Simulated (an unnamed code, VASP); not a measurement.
# SnS2 in two plane-wave programs, part 2 of 3

Aim: how closely do two programs agree when they are given the same cell, functional and k mesh? The cell is taken from a series of runs on this material, whose earlier steps may have relaxed, scaled, displaced or heated it; both programs get it as it stands.

VASP 6.6.1 and the unnamed code.

So far: The starting structure; VASP: zone-centre phonons, PBE with D3(BJ).

**2. VASP: zone-centre phonons, PBE with D3(BJ) (continued)**

Level of this step: PBE with D3(BJ); plane waves and PAW (Sn_d, S) (VASP).

OUTCAR, selected parts (step 2):

```text
ion  position               nearest neighbor table
   1  0.000  0.000  0.229-   3 2.58   3 2.58   3 2.58   4 2.58   4 2.58   4 2.58
   2  0.000  0.000  0.370-   6 2.58   6 2.58   6 2.58   5 2.58   5 2.58   5 2.58
   3  0.333  0.667  0.265-   1 2.58   1 2.58   1 2.58
   4  0.667  0.333  0.194-   1 2.58   1 2.58   1 2.58
   5  0.333  0.667  0.405-   2 2.58   2 2.58   2 2.58
   6  0.667  0.333  0.334-   2 2.58   2 2.58   2 2.58

  LATTYP: Found a hexagonal cell.
 ALAT       =     3.6669950406
 C/A-ratio  =    11.3117194271

 Subroutine GETGRP returns: Found 12 space group operations
 (whereof  6 operations were pure point group operations)

The static configuration has the point symmetry C_3v.
 The point group associated with its full space group is D_3d.

 Found     12 irreducible k-points:

   k-points           NKPTS =     12   k-points in BZ     NKDIM =     12   number of bands    NBANDS=     32

   dimension x,y,z NGX =    28 NGY =   28 NGZ =  320
   dimension x,y,z NGXF=    56 NGYF=   56 NGZF=  640

   ENCUT  =  500.0 eV  36.75 Ry    6.06 a.u.   6.69  6.69 75.63*2*pi/ulx,y,z

   NELECT =      52.0000    total number of electrons

 k-points in reciprocal lattice and weights: Automatic mesh
   0.00000000  0.00000000  0.00000000       0.012
   0.11111111 -0.00000000  0.00000000       0.074
   0.22222222 -0.00000000  0.00000000       0.074
   0.33333333  0.00000000  0.00000000       0.074
   0.44444444 -0.00000000  0.00000000       0.074
   0.11111111  0.11111111  0.00000000       0.074
   0.22222222  0.11111111  0.00000000       0.148
   0.33333333  0.11111111  0.00000000       0.148
   0.44444444  0.11111111  0.00000000       0.074
   0.22222222  0.22222222  0.00000000       0.074
   0.33333333  0.22222222  0.00000000       0.148
   0.33333333  0.33333333  0.00000000       0.025

 Edisp (eV)   -1.66817

 dipolmoment           0.000000      0.000000     -0.002634 electrons x Angstroem

 average (electrostatic) potential at core
       1-109.9256       2-109.9477       3 -93.9104       4 -93.8314       5 -93.8757
       6 -93.9086

 E-fermi :  -2.7784

 k-point     1 :       0.0000    0.0000    0.0000
  band No.  band energies     occupation
    ...
     22      -3.9405      2.00000
     23      -3.7289      2.00000
     24      -3.7289      2.00000
     25      -3.6470      2.00000
     26      -3.6470      2.00000
     27      -1.3553      0.00000
     28      -0.7053      0.00000
     29       0.2408      0.00000
     30       0.2924      0.00000
     31       1.7901      0.00000
    ...

 k-point     2 :       0.1111   -0.0000    0.0000
  band No.  band energies     occupation
    ...
     22      -4.2755      2.00000
     23      -4.1621      2.00000
     24      -3.7832      2.00000
     25      -3.6590      2.00000
     26      -3.5561      2.00000
     27      -0.8148      0.00000
     28      -0.5616      0.00000
     29       0.8337      0.00000
     30       0.9120      0.00000
     31       1.7303      0.00000
    ...

 k-point     3 :       0.2222   -0.0000    0.0000
  band No.  band energies     occupation
    ...
     22      -4.9510      2.00000
     23      -4.5081      2.00000
     24      -3.7719      2.00000
     25      -3.7219      2.00000
     26      -3.5738      2.00000
     27      -1.0157      0.00000
     28      -0.7025      0.00000
     29       1.2048      0.00000
     30       1.4770      0.00000
     31       2.4584      0.00000
    ...

 Edisp (eV)   -1.66556

  Total      -0.21739    -0.21739    -0.33296     0.00000     0.00000     0.00000
  in kB      -0.72105    -0.72105    -1.10436     0.00000     0.00000     0.00000
[...]
1.83350      1.05857      8.01402         0.000000      0.000000      0.158235
     -0.00000      2.11714     16.81098        -0.000000     -0.000000     -0.007483
      1.83350      1.05857     13.84784         0.000000     -0.000000      0.008190
 -----------------------------------------------------------------------------------
    total drift:                               -0.000000     -0.000000     -0.000900

  FREE ENERGIE OF THE ION-ELECTRON SYSTEM (eV)
  ---------------------------------------------------
  free  energy   TOTEN  =       -28.0258703128 eV

  energy  without entropy=      -28.0258703128  energy(sigma->0) =      -28.02587031

 Eigenvectors and eigenvalues of the dynamical matrix
 ----------------------------------------------------

   1 f  =   10.564530 THz    66.378903 2PiTHz  352.394805 cm-1    43.691368 meV
             X         Y         Z           dx          dy          dz
      0.000000  0.000000  9.511779     0.000000    0.000000    0.413509
      0.000000  0.000000 15.328221    -0.000000   -0.000000   -0.413509
     -0.000000  2.117141 10.992161    -0.000000   -0.000000   -0.420061
      1.833498  1.058570  8.029019     0.000000    0.000000   -0.390588
     -0.000000  2.117141 16.810981     0.000000    0.000000    0.390588
      1.833498  1.058570 13.847839     0.000000    0.000000    0.420061

   2 f  =   10.509209 THz    66.031311 2PiTHz  350.549495 cm-1    43.462579 meV
             X         Y         Z           dx          dy          dz
      0.000000  0.000000  9.511779    -0.000000   -0.000000    0.418744
      0.000000  0.000000 15.328221    -0.000000    0.000000    0.418744
     -0.000000  2.117141 10.992161     0.000000    0.000000   -0.396683
      1.833498  1.058570  8.029019    -0.000000   -0.000000   -0.409018
     -0.000000  2.117141 16.810981     0.000000    0.000000   -0.409018
      1.833498  1.058570 13.847839    -0.000000   -0.000000   -0.396683

   3 f  =    9.132740 THz    57.382699 2PiTHz  304.635420 cm-1    37.769961 meV
             X         Y         Z           dx          dy          dz
      0.000000  0.000000  9.511779    -0.000000   -0.000000   -0.021526
      0.000000  0.000000 15.328221     0.000000    0.000000    0.021526
     -0.000000  2.117141 10.992161     0.000000    0.000000   -0.492529
      1.833498  1.058570  8.029019    -0.000000   -0.000000    0.506905
     -0.000000  2.117141 16.810981     0.000000    0.000000   -0.506905
      1.833498  1.058570 13.847839    -0.000000   -0.000000    0.492529

   4 f  =    9.040670 THz    56.804203 2PiTHz  301.564281 cm-1    37.389189 meV
             X         Y         Z           dx          dy          dz
      0.000000  0.000000  9.511779    -0.000000   -0.000000   -0.005128
      0.000000  0.000000 15.328221     0.000000    0.000000   -0.005128
     -0.000000  2.117141 10.992161     0.000000    0.000000    0.504951
      1.833498  1.058570  8.029019    -0.000000   -0.000000   -0.494972
     -0.000000  2.117141 16.810981    -0.000000   -0.000000   -0.494972
      1.833498  1.058570 13.847839    -0.000000   -0.000000    0.504951

   5 f  =    6.269109 THz    39.389974 2PiTHz  209.114967 cm-1    25.926940 meV
             X         Y         Z           dx          dy          dz
      0.000000  0.000000  9.511779     0.336267   -0.000015   -0.000000
      0.000000  0.000000 15.328221    -0.336267    0.000015    0.000000
     -0.000000  2.117141 10.992161    -0.615531    0.000028   -0.000000
      1.833498  1.058570  8.029019    -0.089699    0.000004   -0.000000
     -0.000000  2.117141 16.810981     0.089699   -0.000004    0.000000
      1.833498  1.058570 13.847839     0.615531   -0.000028    0.000000

   6 f  =    6.269109 THz    39.389974 2PiTHz  209.114967 cm-1    25.926940 meV
             X         Y         Z           dx          dy          dz
      0.000000  0.000000  9.511779    -0.000015   -0.336267   -0.000000
      0.000000  0.000000 15.328221     0.000015    0.336267    0.000000
     -0.000000  2.117141 10.992161     0.000028    0.615531   -0.000000
      1.833498  1.058570  8.029019     0.000004    0.089699   -0.000000
     -0.000000  2.117141 16.810981    -0.000004   -0.089699    0.000000
      1.833498  1.058570 13.847839    -0.000028   -0.615531    0.000000

   7 f  =    5.984707 THz    37.603022 2PiTHz  199.628333 cm-1    24.750748 meV
             X         Y         Z           dx          dy          dz
      0.000000  0.000000  9.511779    -0.419670   -0.000001   -0.000000
      0.000000  0.000000 15.328221    -0.419670   -0.000001   -0.000000
     -0.000000  2.117141 10.992161     0.405924    0.000001   -0.000000
      1.833498  1.058570  8.029019     0.398877    0.000001   -0.000000
     -0.000000  2.117141 16.810981     0.398877    0.000001   -0.000000
      1.833498  1.058570 13.847839     0.405924    0.000001    0.000000

   8 f  =    5.984707 THz    37.603022 2PiTHz  199.628333 cm-1    24.750748 meV
             X         Y         Z           dx          dy          dz
      0.000000  0.000000  9.511779    -0.000001    0.419670   -0.000000
      0.000000  0.000000 15.328221    -0.000001    0.419670   -0.000000
     -0.000000  2.117141 10.992161     0.000001   -0.405924   -0.000000
      1.833498  1.058570  8.029019     0.000001   -0.398877   -0.000000
     -0.000000  2.117141 16.810981     0.000001   -0.398877    0.000000
      1.833498  1.058570 13.847839     0.000001   -0.405924    0.000000

   9 f  =    5.810994 THz    36.511551 2PiTHz  193.833892 cm-1    24.032329 meV
             X         Y         Z           dx          dy          dz
      0.000000  0.000000  9.511779     0.230056   -0.000012   -0.000000
      0.000000  0.000000 15.328221    -0.230056    0.000012   -0.000000
     -0.000000  2.117141 10.992161     0.217804   -0.000011    0.000000
      1.833498  1.058570  8.029019    -0.632167    0.000033    0.000000
     -0.000000  2.117141 16.810981     0.632167   -0.000033    0.000000
      1.833498  1.058570 13.847839    -0.217804    0.000011   -0.000000

  10 f  =    5.810994 THz    36.511551 2PiTHz  193.833892 cm-1    24.032329 meV
             X         Y         Z           dx          dy          dz
      0.000000  0.000000  9.511779    -0.000012   -0.230056   -0.000000
      0.000000  0.000000 15.328221     0.000012    0.230056    0.000000
     -0.000000  2.117141 10.992161    -0.000011   -0.217804   -0.000000
      1.833498  1.058570  8.029019     0.000033    0.632167    0.000000
     -0.000000  2.117141 16.810981    -0.000033   -0.632167   -0.000000
      1.833498  1.058570 13.847839     0.000011    0.217804   -0.000000

  11 f  =    5.701069 THz    35.820874 2PiTHz  190.167196 cm-1    23.577717 meV
             X         Y         Z           dx          dy          dz
      0.000000  0.000000  9.511779     0.003128   -0.000000   -0.000000
      0.000000  0.000000 15.328221     0.003128   -0.000000    0.000000
     -0.000000  2.117141 10.992161     0.497240   -0.000018   -0.000000
      1.833498  1.058570  8.029019    -0.502735    0.000018   -0.000000
     -0.000000  2.117141 16.810981    -0.502735    0.000018    0.000000
      1.833498  1.058570 13.847839     0.497240   -0.000018    0.000000

  12 f  =    5.701069 THz    35.820874 2PiTHz  190.167196 cm-1    23.577717 meV
             X         Y         Z           dx          dy          dz
      0.000000  0.000000  9.511779    -0.000000   -0.003128    0.000000
      0.000000  0.000000 15.328221    -0.000000   -0.003128    0.000000
     -0.000000  2.117141 10.992161    -0.000018   -0.497240    0.000000
      1.833498  1.058570  8.029019     0.000018    0.502735   -0.000000
     -0.000000  2.117141 16.810981     0.000018    0.502735    0.000000
      1.833498  1.058570 13.847839    -0.000018   -0.497240    0.000000

  13 f  =    0.971119 THz     6.101718 2PiTHz   32.393029 cm-1     4.016222 meV
             X         Y         Z           dx          dy          dz
      0.000000  0.000000  9.511779    -0.000000    0.000000   -0.573190
      0.000000  0.000000 15.328221     0.000000   -0.000000    0.573190
     -0.000000  2.117141 10.992161    -0.000000    0.000000   -0.284542
      1.833498  1.058570  8.029019    -0.000000    0.000000   -0.300813
     -0.000000  2.117141 16.810981     0.000000   -0.000000    0.300813
      1.833498  1.058570 13.847839     0.000000   -0.000000    0.284542
    [... 42 further lines ...]
      1.833498  1.058570  8.029019    -0.173479   -0.240957   -0.000000
     -0.000000  2.117141 16.810981    -0.173479   -0.240957   -0.000000
      1.833498  1.058570 13.847839    -0.173304   -0.240714   -0.000000

 ELASTIC MODULI CONTR FROM IONIC RELAXATION (kBar)
 Direction    XX          YY          ZZ          XY          YZ          ZX
 --------------------------------------------------------------------------------
 XX         -61.8754    -60.1933   -141.2286      0.0000     10.0229      0.0000
 YY         -60.1933    -61.8754   -141.2286      0.0000    -10.0229     -0.0000
 ZZ        -141.2286   -141.2286   -327.3123      0.0000      0.0000     -0.0000
 XY           0.0000      0.0000      0.0000     -0.8410      0.0000     10.0229
 YZ          10.0229    -10.0229      0.0000      0.0000   -121.6085     -0.0000
 ZX           0.0000     -0.0000     -0.0000     10.0229     -0.0000   -121.6088
 --------------------------------------------------------------------------------

 vacuum level on the upper side and lower side of the slab         3.156         3.197

 total charge
# of ion       s       p       d       tot
------------------------------------------
    1        1.021   1.025  10.137  12.183
    2        1.021   1.025  10.137  12.183
    3        1.367   2.332   0.000   3.699
    4        1.364   2.331   0.000   3.696
    5        1.364   2.331   0.000   3.696
    6        1.367   2.332   0.000   3.699
--------------------------------------------------
tot          7.504  11.378  20.274  39.156

[... 3 further parts left out ...]
```

CONTCAR:

```
SnS2
   1.00000000000000
     3.6669950405999998    0.0000000000000000    0.0000000000000000
    -1.8334975202999999    3.1757108607000002    0.0000000000000000
     0.0000000000000000    0.0000000000000000   41.4800190400000020
  Sn              S
     2     4
Direct
     0.0000000000000000    0.0000000000000000    0.2293098988999986
     0.0000000000000000    0.0000000000000000    0.3695326420999976
     0.3333333332999970    0.6666666667000030    0.2649989266000006
     0.6666666667000030    0.3333333332999971    0.1932019011081318
     0.3333333332999970    0.6666666667000030    0.4052790200000018
     0.6666666667000030    0.3333333332999970    0.3338436143000010
```

The last energy, forces, stress and levels in OUTCAR belong to the last displaced cell, not to the cell of POSCAR.

Levels, forces or a CONTCAR printed for this step are those of its last displaced cell, not of the structure at rest.

(Continued in part 3 of 3.)

[Lines on the potential files, build, host, timing and source positions are cut from VASP's logs without a mark.]

[Logs are printed without paths, hosts, clocks, repeated set-up lines and the standing remarks that a program may print on its own settings, such as how far it seeks lower states.]

[Hosts, paths, dates, database ids (printed as entryN), source tags and the programs' standing remarks are cut or masked in the printed files.]

[VASP runs that did not converge can be left out without a line of their own.]
